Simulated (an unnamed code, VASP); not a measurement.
# Al2Zn (Al-Zn-Al stack, (111) layers) in two plane-wave programs, part 2 of 2

Wanted: the spread between two codes on one cell, functional and k mesh. The cell is taken from a series of runs on this material, whose earlier steps may have relaxed, scaled, displaced or heated it; both programs get it as it stands.

VASP 6.6.1 and the unnamed code.

So far: Set-up; the unnamed code: zone-centre phonons, PBEsol.

## 3. VASP: zone-centre phonons, PBEsol

Level of this step: PBEsol; plane waves and PAW (Al, Zn) (VASP).

The same cell, functional, mesh and smearing now go to VASP, with its own data sets.

Lines of VASP's logs that name or quote its potential files are left out.

File INCAR:

```
SYSTEM = Al2Zn
PREC = Accurate
ENCUT = 500
EDIFF = 1E-08
NELM = 120
ISMEAR = -1
SIGMA = 0.1
LREAL = .FALSE.
ALGO = Normal
GGA = PS
NBANDS = 15
LORBIT = 11
LWAVE = .FALSE.
LCHARG = .FALSE.
ISIF = 2
LDIPOL = .TRUE.
IDIPOL = 3
DIPOL = 0.5 0.5 0.236
LVHAR = .TRUE.
IBRION = 8
LASPH = .TRUE.
GGA_COMPAT = .FALSE.
NELMDL = -8
KPAR = 2
```

File POSCAR:

```
Al2Zn
1.0
    2.7408968214      0.0000000000      0.0000000000
   -1.3704484107      2.3736862765      0.0000000000
    0.0000000000      0.0000000000     32.8662397607
Al Zn
2 1
Direct
    0.0000000000      0.0000000000      0.1662853208
    0.6666666667      0.3333333333      0.3063309600
    0.3333333333      0.6666666667      0.2363081404
```

File KPOINTS:

```
Automatic mesh
0
Gamma
18 18 1
0 0 0
```

The projector-augmented-wave data sets are Al and Zn (PBE family, release 64).

On the command line:

```
$ mpirun -np 2 vasp_std
```

Numbers of over 12 decimals in the logs are rounded to 6 here.

The log of the run:

```text
[banner, memory and clock lines left out]
running    2 mpi-ranks, on    1 nodes
 distrk:  each k-point on    1 cores,    2 groups
 distr:  one band on    1 cores,    1 groups

 POSCAR found type information on POSCAR AlZn
 POSCAR found :  2 types and       3 ions
|                                                                             |
|               ----> ADVICE to this user running VASP <----                  |
|                                                                             |
|     You enforced a specific xc type in the INCAR file but a different       |
|     [... a line on the potential file left out ...]
|     I HOPE YOU KNOW WHAT YOU ARE DOING!                                     |
|                                                                             |

 LDA part: xc-table for (Slater+PW92), standard interpolation
 POSCAR, INCAR and KPOINTS ok, starting setup
 FFT: planning ... GRIDC
 FFT: planning ... GRID_SOFT
 FFT: planning ... GRID
 WAVECAR not read
 entering main loop
       N       E                     dE             d eps       ncg     rms          rms(c)
DAV:   1     0.694944235715E+02    0.69494E+02   -0.66619E+03  1126   0.879E+02
DAV:   2    -0.688556447974E+01   -0.76380E+02   -0.73143E+02  1397   0.192E+02
DAV:   3    -0.958650856734E+01   -0.27009E+01   -0.26936E+01  1383   0.456E+01
DAV:   4    -0.964261338160E+01   -0.56105E-01   -0.56093E-01  1805   0.567E+00
DAV:   5    -0.964358545721E+01   -0.97208E-03   -0.97203E-03  1791   0.642E-01
DAV:   6    -0.964362789748E+01   -0.42440E-04   -0.42438E-04  1816   0.104E-01
DAV:   7    -0.964363100500E+01   -0.31075E-05   -0.31077E-05  1758   0.212E-02
DAV:   8    -0.964363126356E+01   -0.25856E-06   -0.25862E-06  1839   0.463E-03    0.429E+00
DAV:   9    -0.912940544410E+01    0.51423E+00   -0.24453E+00  1376   0.428E+01    0.363E+00
DAV:  10    -0.905161950860E+01    0.77786E-01   -0.28130E-01  1418   0.860E+00    0.193E+00
DAV:  11    -0.900299094644E+01    0.48629E-01   -0.86800E-02  1367   0.260E+00    0.358E-01
DAV:  12    -0.899910706015E+01    0.38839E-02   -0.11968E-02  1407   0.166E+00    0.122E-01
DAV:  13    -0.899866613472E+01    0.44093E-03   -0.21551E-03  1369   0.515E-01    0.743E-02
DAV:  14    -0.899894957031E+01   -0.28344E-03   -0.35839E-04  1454   0.174E-01    0.396E-02
[...]
DAV:  22    -0.900028869852E+01   -0.15345E-04   -0.11208E-06  1243   0.279E-03    0.600E-04
DAV:  23    -0.900029478062E+01   -0.60821E-05   -0.20545E-07  1177   0.107E-03    0.360E-04
DAV:  24    -0.900029724784E+01   -0.24672E-05   -0.45329E-08  1094   0.151E-03    0.309E-04
DAV:  25    -0.900029770754E+01   -0.45969E-06   -0.41041E-09  1066   0.132E-03    0.487E-05
DAV:  26    -0.900029811647E+01   -0.40893E-06   -0.33076E-09   933   0.196E-04    0.326E-05
DAV:  27    -0.900029816775E+01   -0.51280E-07   -0.27582E-10  1024   0.167E-04    0.136E-05
DAV:  28    -0.900029818764E+01   -0.19891E-07   -0.16890E-10   891   0.686E-05    0.169E-05
DAV:  29    -0.900029818930E+01   -0.16591E-08   -0.15702E-11   884   0.677E-05
   1 F= -.90002982E+01 E0= -.89779976E+01  d E =-.446011E-01
 Linear response reoptimize wavefunctions to high precision
DAV:   1    -0.900029818983E+01   -0.52978E-09    0.22562E-12   940   0.312E-05
DAV:   2    -0.900029818983E+01   -0.54570E-11    0.44361E-12   891   0.197E-05
 Linear response DOF=           4
 Linear response progress:
  Degree of freedom:   1/  4
       N       E                     dE             d eps       ncg     rms          rms(c)
RMM:   1    -0.287309535388E-02   -0.28731E-02   -0.21093E-03 10280   0.258E-01
RMM:   2    -0.278610068968E-02    0.86995E-04   -0.13831E-04  8009   0.864E-02    0.398E-02
RMM:   3    -0.272139133414E-02    0.64709E-04   -0.18029E-05  8389   0.277E-02    0.237E-02
RMM:   4    -0.268828415275E-02    0.33107E-04   -0.11442E-05  8455   0.174E-02    0.157E-03
RMM:   5    -0.268860071168E-02   -0.31656E-06   -0.80032E-07  9223   0.531E-03    0.121E-03
RMM:   6    -0.268846359540E-02    0.13712E-06   -0.15938E-07  9353   0.231E-03    0.969E-04
RMM:   7    -0.268825799226E-02    0.20560E-06   -0.42387E-08  8769   0.109E-03    0.300E-04
RMM:   8    -0.268816059730E-02    0.97395E-07   -0.66606E-09  9203   0.392E-04    0.171E-04
RMM:   9    -0.268809473312E-02    0.65864E-07   -0.15408E-09  9096   0.171E-04    0.644E-05
RMM:  10    -0.268807406332E-02    0.20670E-07   -0.26807E-10  9459   0.716E-05    0.309E-05
RMM:  11    -0.268807158474E-02    0.24786E-08   -0.18754E-11  9244   0.310E-05    0.151E-05
 first order change of Fermi-energy   0.53713E-04
 force on displaced ion       1 direction 1 :  -0.359   0.000   0.001
 Linear response progress:
  Degree of freedom:   2/  4
       N       E                     dE             d eps       ncg     rms          rms(c)
RMM:   1    -0.307831362533E-01   -0.30783E-01    0.22317E-01  2758   0.125E+00
RMM:   2    -0.271494426562E-01    0.36337E-02   -0.34385E-03  1956   0.451E-01    0.222E-01
RMM:   3    -0.556759366953E-01   -0.28526E-01   -0.10620E-02  2132   0.475E-01    0.449E-01
RMM:   4    -0.192735508052E-01    0.36402E-01   -0.44501E-03  2075   0.308E-01    0.305E-02
RMM:   5    -0.192870236540E-01   -0.13473E-04   -0.20424E-04  2066   0.771E-02    0.229E-02
RMM:   6    -0.193259373614E-01   -0.38914E-04   -0.33208E-05  1884   0.398E-02    0.740E-03
RMM:   7    -0.193441715282E-01   -0.18234E-04   -0.44894E-06  1992   0.193E-02    0.430E-03
RMM:   8    -0.193705870983E-01   -0.26416E-04   -0.19773E-06  2065   0.797E-03    0.203E-03
RMM:   9    -0.193877520783E-01   -0.17165E-04   -0.38675E-07  2068   0.316E-03    0.112E-03
RMM:  10    -0.194073214487E-01   -0.19569E-04   -0.37250E-07  2060   0.200E-03    0.706E-04
RMM:  11    -0.194139589403E-01   -0.66375E-05   -0.21053E-07  1906   0.148E-03    0.342E-04
RMM:  12    -0.194214622939E-01   -0.75034E-05   -0.22764E-07  2028   0.952E-04    0.176E-04
RMM:  13    -0.194232111805E-01   -0.17489E-05   -0.16823E-07  1988   0.707E-04    0.136E-04
RMM:  14    -0.194232801163E-01   -0.68936E-07   -0.22400E-08  1952   0.363E-04    0.865E-05
RMM:  15    -0.194231626525E-01    0.11746E-06   -0.26470E-08  1986   0.256E-04    0.494E-05
RMM:  16    -0.194227475512E-01    0.41510E-06   -0.36209E-09  1942   0.133E-04    0.404E-05
RMM:  17    -0.194224040078E-01    0.34354E-06    0.61486E-10  1945   0.712E-05    0.126E-05
RMM:  18    -0.194222085149E-01    0.19549E-06    0.34526E-11  2088   0.327E-05    0.766E-06
RMM:  19    -0.194220711684E-01    0.13735E-06   -0.12463E-10  2069   0.158E-05    0.495E-06
RMM:  20    -0.194220429107E-01    0.28258E-07   -0.13481E-11  2028   0.871E-06    0.243E-06
RMM:  21    -0.194220305650E-01    0.12346E-07   -0.17197E-11  1897   0.527E-06    0.122E-06
RMM:  22    -0.194220357208E-01   -0.51557E-08   -0.41885E-11  1822   0.335E-06    0.771E-07
 first order change of Fermi-energy  -0.32979E+00
 force on displaced ion       1 direction 3 :   0.000  -0.000  -2.014
 Linear response progress:
  Degree of freedom:   3/  4
       N       E                     dE             d eps       ncg     rms          rms(c)
RMM:   1    -0.201441324728E+00   -0.20144E+00   -0.51466E-04  3851   0.188E+00
RMM:   2    -0.201461470984E+00   -0.20146E-04   -0.51183E-04  4225   0.179E-01    0.434E-02
RMM:   3    -0.201143012536E+00    0.31846E-03   -0.39745E-05  4596   0.467E-02    0.247E-02
RMM:   4    -0.200828629432E+00    0.31438E-03   -0.45001E-05  4780   0.461E-02    0.322E-03
RMM:   5    -0.200851551090E+00   -0.22922E-04   -0.12128E-06  4978   0.714E-03    0.608E-04
RMM:   6    -0.200843464432E+00    0.80867E-05   -0.12978E-07  5101   0.229E-03    0.188E-04
RMM:   7    -0.200842554421E+00    0.91001E-06   -0.19818E-08  5105   0.811E-04    0.787E-05
RMM:   8    -0.200841578293E+00    0.97613E-06   -0.39983E-09  5049   0.366E-04    0.275E-05
RMM:   9    -0.200841490130E+00    0.88163E-07   -0.87004E-10  5384   0.154E-04    0.172E-05
RMM:  10    -0.200841516025E+00   -0.25895E-07   -0.54635E-10  5397   0.678E-05    0.105E-05
RMM:  11    -0.200841522565E+00   -0.65404E-08   -0.48710E-10  5343   0.331E-05    0.402E-06
 first order change of Fermi-energy   0.10665E-03
 force on displaced ion       3 direction 1 :  -0.713   0.000   0.000
 Linear response progress:
  Degree of freedom:   4/  4
       N       E                     dE             d eps       ncg     rms          rms(c)
RMM:   1    -0.439517469526E+00   -0.43952E+00    0.20355E+00  2499   0.406E+00
RMM:   2    -0.359009630041E+00    0.80508E-01   -0.62394E-02  1992   0.132E+00    0.830E-01
RMM:   3    -0.774791606906E+00   -0.41578E+00   -0.13074E-01  2119   0.163E+00    0.176E+00
RMM:   4    -0.226533312518E+00    0.54826E+00   -0.61084E-02  1942   0.117E+00    0.676E-02
RMM:   5    -0.227012850286E+00   -0.47954E-03   -0.42855E-03  2034   0.264E-01    0.574E-02
RMM:   6    -0.226951851416E+00    0.60999E-04   -0.61711E-04  2082   0.785E-02    0.349E-02
RMM:   7    -0.226954391008E+00   -0.25396E-05   -0.15812E-04  2072   0.404E-02    0.107E-02
RMM:   8    -0.227002629023E+00   -0.48238E-04   -0.41636E-05  2088   0.219E-02    0.650E-03
RMM:   9    -0.227046330411E+00   -0.43701E-04   -0.18487E-05  2066   0.149E-02    0.243E-03
RMM:  10    -0.227040647511E+00    0.56829E-05   -0.28577E-06  2104   0.538E-03    0.177E-03
RMM:  11    -0.227039921870E+00    0.72564E-06   -0.64284E-06  2002   0.546E-03    0.634E-04
RMM:  12    -0.227041788235E+00   -0.18664E-05   -0.55442E-07  2043   0.202E-03    0.705E-04
RMM:  13    -0.227044972015E+00   -0.31838E-05   -0.11937E-06  1949   0.187E-03    0.209E-04
RMM:  14    -0.227044930606E+00    0.41409E-07   -0.92290E-08  2059   0.670E-04    0.157E-04
RMM:  15    -0.227043769790E+00    0.11608E-05   -0.22569E-07  2053   0.714E-04    0.139E-04
RMM:  16    -0.227043544887E+00    0.22490E-06   -0.62496E-09  2186   0.201E-04    0.689E-05
RMM:  17    -0.227042615587E+00    0.92930E-06   -0.46909E-09  2046   0.202E-04    0.299E-05
RMM:  18    -0.227042525587E+00    0.90001E-07   -0.39862E-10  2110   0.661E-05    0.202E-05
RMM:  19    -0.227042433144E+00    0.92443E-07    0.30152E-10  2079   0.444E-05    0.699E-06
RMM:  20    -0.227042374833E+00    0.58311E-07    0.26752E-10  2120   0.190E-05    0.495E-06
RMM:  21    -0.227042373123E+00    0.17101E-08    0.61142E-10  2011   0.118E-05    0.270E-06
 first order change of Fermi-energy   0.22791E+00
 force on displaced ion       3 direction 3 :   0.000  -0.000 -11.042
 Linear response finished
```

OUTCAR, selected parts (step 3):

```text
ion  position               nearest neighbor table
   1  0.000  0.000  0.166-   3 2.79   3 2.79   3 2.79
   2  0.667  0.333  0.306-   3 2.79   3 2.79   3 2.79
   3  0.333  0.667  0.236-   1 2.79   2 2.79   2 2.79   1 2.79   1 2.79   2 2.79

  LATTYP: Found a hexagonal cell.
 ALAT       =     2.7408968214
 C/A-ratio  =    11.9910532582

 Subroutine GETGRP returns: Found 12 space group operations
 (whereof  6 operations were pure point group operations)

The static configuration has the point symmetry C_3v.
 The point group associated with its full space group is D_3d.

 Found     37 irreducible k-points:

   k-points           NKPTS =     37   k-points in BZ     NKDIM =     37   number of bands    NBANDS=     15

   dimension x,y,z NGX =    20 NGY =   20 NGZ =  240
   dimension x,y,z NGXF=    40 NGYF=   40 NGZF=  480

   ENCUT  =  500.0 eV  36.75 Ry    6.06 a.u.   5.00  5.00 59.92*2*pi/ulx,y,z

   NELECT =      18.0000    total number of electrons

 k-points in reciprocal lattice and weights: Automatic mesh
   0.00000000  0.00000000  0.00000000       0.003
   0.05555556  0.00000000  0.00000000       0.019
   0.11111111  0.00000000  0.00000000       0.019
   0.16666667  0.00000000  0.00000000       0.019
   0.22222222  0.00000000  0.00000000       0.019
   0.27777778  0.00000000  0.00000000       0.019
   0.33333333 -0.00000000  0.00000000       0.019
   0.38888889  0.00000000  0.00000000       0.019
   0.44444444  0.00000000  0.00000000       0.019
[...]
0.33333333  0.27777778  0.00000000       0.037
   0.33333333  0.33333333  0.00000000       0.006

 dipolmoment           0.000000      0.000000      0.000001 electrons x Angstroem

 average (electrostatic) potential at core
       1 -81.9292       2 -81.9292       3 -41.3847

  Total       -0.1137546     -0.1137546      0.1888988      0.0000000      0.0000000      0.0000000
  in kB       -0.8523409     -0.8523409      1.4153820      0.0000000      0.0000000      0.0000000
  external PRESSURE =      -0.0964333 kB  Pullay stress =       0.0000000 kB

  energy-cutoff  :      500.00
  volume of cell :      213.83
      direct lattice vectors                 reciprocal lattice vectors
     2.740896821  0.000000000  0.000000000     0.364844088  0.210642832  0.000000000
    -1.370448411  2.373686276  0.000000000     0.000000000  0.421285664  0.000000000
     0.000000000  0.000000000 32.866239761     0.000000000  0.000000000  0.030426359

 POSITION                                       TOTAL-FORCE (eV/Angst)
 -----------------------------------------------------------------------------------
      0.00000      0.00000      5.46517        -0.000000     -0.000000     -0.041239
      1.37045      0.79123     10.06795        -0.000000      0.000000      0.041239
     -0.00000      1.58246      7.76656         0.000000     -0.000000      0.000000
 -----------------------------------------------------------------------------------
    total drift:                                0.000005     -0.000002      0.000159

 Eigenvectors and eigenvalues of the dynamical matrix
 ----------------------------------------------------

   1 f  =    7.514123 THz    47.212629 2PiTHz  250.644175 cm-1    31.075903 meV
             X         Y         Z           dx          dy          dz
      0.000000  0.000000  5.465173     0.000000    0.000000   -0.348380
      1.370448  0.791229 10.067947     0.000000    0.000000   -0.348380
     -0.000000  1.582458  7.766560     0.000000    0.000000    0.870208

   2 f  =    5.236249 THz    32.900320 2PiTHz  174.662452 cm-1    21.655374 meV
             X         Y         Z           dx          dy          dz
      0.000000  0.000000  5.465173     0.000000   -0.000000    0.707107
      1.370448  0.791229 10.067947     0.000000   -0.000000   -0.707107
     -0.000000  1.582458  7.766560    -0.000000   -0.000000   -0.000000

   3 f  =    2.453389 THz    15.415099 2PiTHz   81.836253 cm-1    10.146398 meV
             X         Y         Z           dx          dy          dz
      0.000000  0.000000  5.465173     0.000001   -0.527959   -0.000000
      1.370448  0.791229 10.067947     0.000001   -0.527959   -0.000000
     -0.000000  1.582458  7.766560    -0.000001    0.665220   -0.000000

   4 f  =    2.453389 THz    15.415099 2PiTHz   81.836253 cm-1    10.146398 meV
             X         Y         Z           dx          dy          dz
      0.000000  0.000000  5.465173    -0.527959   -0.000001    0.000000
      1.370448  0.791229 10.067947    -0.527959   -0.000001   -0.000000
     -0.000000  1.582458  7.766560     0.665220    0.000001   -0.000000

   5 f  =    1.776294 THz    11.160784 2PiTHz   59.250786 cm-1     7.346158 meV
             X         Y         Z           dx          dy          dz
      0.000000  0.000000  5.465173    -0.000010   -0.707107   -0.000000
      1.370448  0.791229 10.067947     0.000010    0.707107   -0.000000
     -0.000000  1.582458  7.766560     0.000000    0.000000   -0.000000

   6 f  =    1.776294 THz    11.160784 2PiTHz   59.250786 cm-1     7.346158 meV
             X         Y         Z           dx          dy          dz
      0.000000  0.000000  5.465173     0.707107   -0.000010    0.000000
      1.370448  0.791229 10.067947    -0.707107    0.000010   -0.000000
     -0.000000  1.582458  7.766560    -0.000000    0.000000   -0.000000

   7 f/i=    0.023703 THz     0.148931 2PiTHz    0.790648 cm-1     0.098028 meV
             X         Y         Z           dx          dy          dz
      0.000000  0.000000  5.465173     0.020275    0.469944   -0.000000
      1.370448  0.791229 10.067947     0.020275    0.469944   -0.000000
     -0.000000  1.582458  7.766560     0.032182    0.745953   -0.000000

   8 f/i=    0.023703 THz     0.148931 2PiTHz    0.790648 cm-1     0.098028 meV
             X         Y         Z           dx          dy          dz
      0.000000  0.000000  5.465173    -0.469944    0.020275   -0.000000
      1.370448  0.791229 10.067947    -0.469944    0.020275    0.000000
     -0.000000  1.582458  7.766560    -0.745953    0.032182   -0.000000

   9 f/i=    2.474895 THz    15.550226 2PiTHz   82.553623 cm-1    10.235340 meV
             X         Y         Z           dx          dy          dz
      0.000000  0.000000  5.465173     0.000000   -0.000000    0.615330
      1.370448  0.791229 10.067947     0.000000   -0.000000    0.615330
     -0.000000  1.582458  7.766560     0.000000    0.000000    0.492684

 ELASTIC MODULI CONTR FROM IONIC RELAXATION (kBar)
 Direction    XX          YY          ZZ          XY          YZ          ZX
 --------------------------------------------------------------------------------
 XX          -3.8344      0.2819    -17.4148     -0.0000     -3.6133     -0.0000
 YY           0.2819     -3.8344    -17.4148      0.0000      3.6133      0.0000
 ZZ         -17.4148    -17.4148   -170.7435      0.0000     -0.0000      0.0000
 XY          -0.0000      0.0000      0.0000     -2.0581     -0.0000     -8.7061
 YZ          -3.6133      3.6133     -0.0000     -0.0000     -6.3437     -0.0000
 ZX          -0.0000      0.0000      0.0000     -8.7061     -0.0000    -36.8275
 --------------------------------------------------------------------------------

 vacuum level on the upper side and lower side of the slab         2.360         2.360
```

Energies printed during the response cycles are not total energies of the cell. The PAW data sets were made with PBE, which is usual practice but a small mismatch for other functionals.

## 4. Side by side

Known differences besides the potentials themselves: the unnamed code cuts the interaction across the vacuum, VASP repeats the sheet with a dipole correction (LDIPOL); the cutoff is 420 eV in the unnamed code and 500 eV in VASP; the unnamed code makes its cores anew for this functional, VASP keeps those of its PBE data sets. Total energies have different zeros and are not compared.

The two programs side by side:

```csv
quantity,unnamed code,VASP,difference
frequency 1 of the sorted lists (cm⁻¹),0.0,-82.6,+82.6
```

That frequency is where the two lists differ most. Here are all the zone-centre modes by rising frequency (cm⁻¹; imaginary ones negative). Three are rigid translations and should lie at zero:

```csv
program,modes
unnamed code,"0.0, 0.0, 0.0, 59.0, 59.0, 82.2, 82.2, 173.9, 213.4"
VASP,"-82.6, -0.8, -0.8, 59.3, 59.3, 81.8, 81.8, 174.7, 250.6"
```

Not compared: the zone-centre modes one by one (VASP has an acoustic mode far from zero). Where the cell holds vacuum, a pressure given here is an average over it and none of the material.

## 5. Summary of results

- difference in frequency 1 of the sorted lists (zone-centre phonons, PBEsol): 83 cm⁻¹

What this shows: The difference in frequency 1 of the sorted lists is 83 cm⁻¹ (zone-centre phonons, PBEsol). What causes the difference of the zone-centre phonons, PBEsol pair stays open here. How closely two codes agree says nothing of how well the functional describes the real material.

## Going back: the dipole correction in a response run

The input of VASP's phonon run in step 3 combines linear response (IBRION = 8) with the dipole correction (LDIPOL). VASP doesn't warn of that, but in this version the combination can spoil the modes that move atoms along the normal. The modes show it: a free slab can be moved in any direction at no cost, so three of them must be zero, yet only two lie within 10 cm⁻¹ of zero.

The rerun leaves the dipole correction out. Changes to INCAR:

```diff
-LDIPOL = .TRUE.
-IDIPOL = 3
-DIPOL = 0.5 0.5 0.236
-LVHAR = .TRUE.
-KPAR = 2
+KPAR = 4
```

KPAR shares the k points among the ranks. Before and after:

| run | LDIPOL |
| --- | --- |
| first run | on |
| rerun | off |
| finite displacements | on |

The modes in cm⁻¹, with imaginary ones negative and each column sorted, so that a row need not be the same vibration throughout:

| no. | first run | rerun | finite displacements | unnamed code, unchanged |
| --- | --- | --- | --- | --- |
| 1 | -82.6 | -0.9 | -0.9 | 0.0 |
| 2 | -0.8 | -0.8 | 0.0 | 0.0 |
| 3 | -0.8 | -0.8 | 0.0 | 0.0 |
| 4 | 59.3 | 59.2 | 59.2 | 59.0 |
| 5 | 59.3 | 59.2 | 59.2 | 59.0 |
| 6 | 81.8 | 81.8 | 82.5 | 82.2 |
| 7 | 81.8 | 81.8 | 82.5 | 82.2 |
| 8 | 174.7 | 174.7 | 174.6 | 173.9 |
| 9 | 250.6 | 215.0 | 214.9 | 213.4 |

Finite displacements (IBRION = 6) are an independent check, and do work with the dipole correction. Row by row, the rerun and that check differ by at most 0.8 cm⁻¹. The first run was on 2 MPI ranks of AMD EPYC 9R14 (Zen 4), shared host. The new runs used another build of VASP 6.6.1, on 4 MPI ranks of AMD EPYC (Zen 3) in a virtual machine, shared host.

Row by row, the first run and the rerun differ most at no. 1 (-82.6 against -0.9 cm⁻¹) and no. 9 (250.6 against 215.0 cm⁻¹). Row by row, the rerun and the unnamed code differ by at most 1.6 cm⁻¹. These values supersede the first ones. Other numbers and conclusions above still rest on the first settings, and may be off too.

[Lines on the potential files, build, host, timing and source positions are cut from VASP's logs without a mark.]

[Logs are printed without paths, hosts, clocks, repeated set-up lines and the standing remarks that a program may print on its own settings, such as how far it seeks lower states.]

[Hosts, paths, dates, database ids (printed as entryN), source tags and the programs' standing remarks are cut or masked in the printed files.]

[VASP runs that did not converge can be left out without a line of their own.]
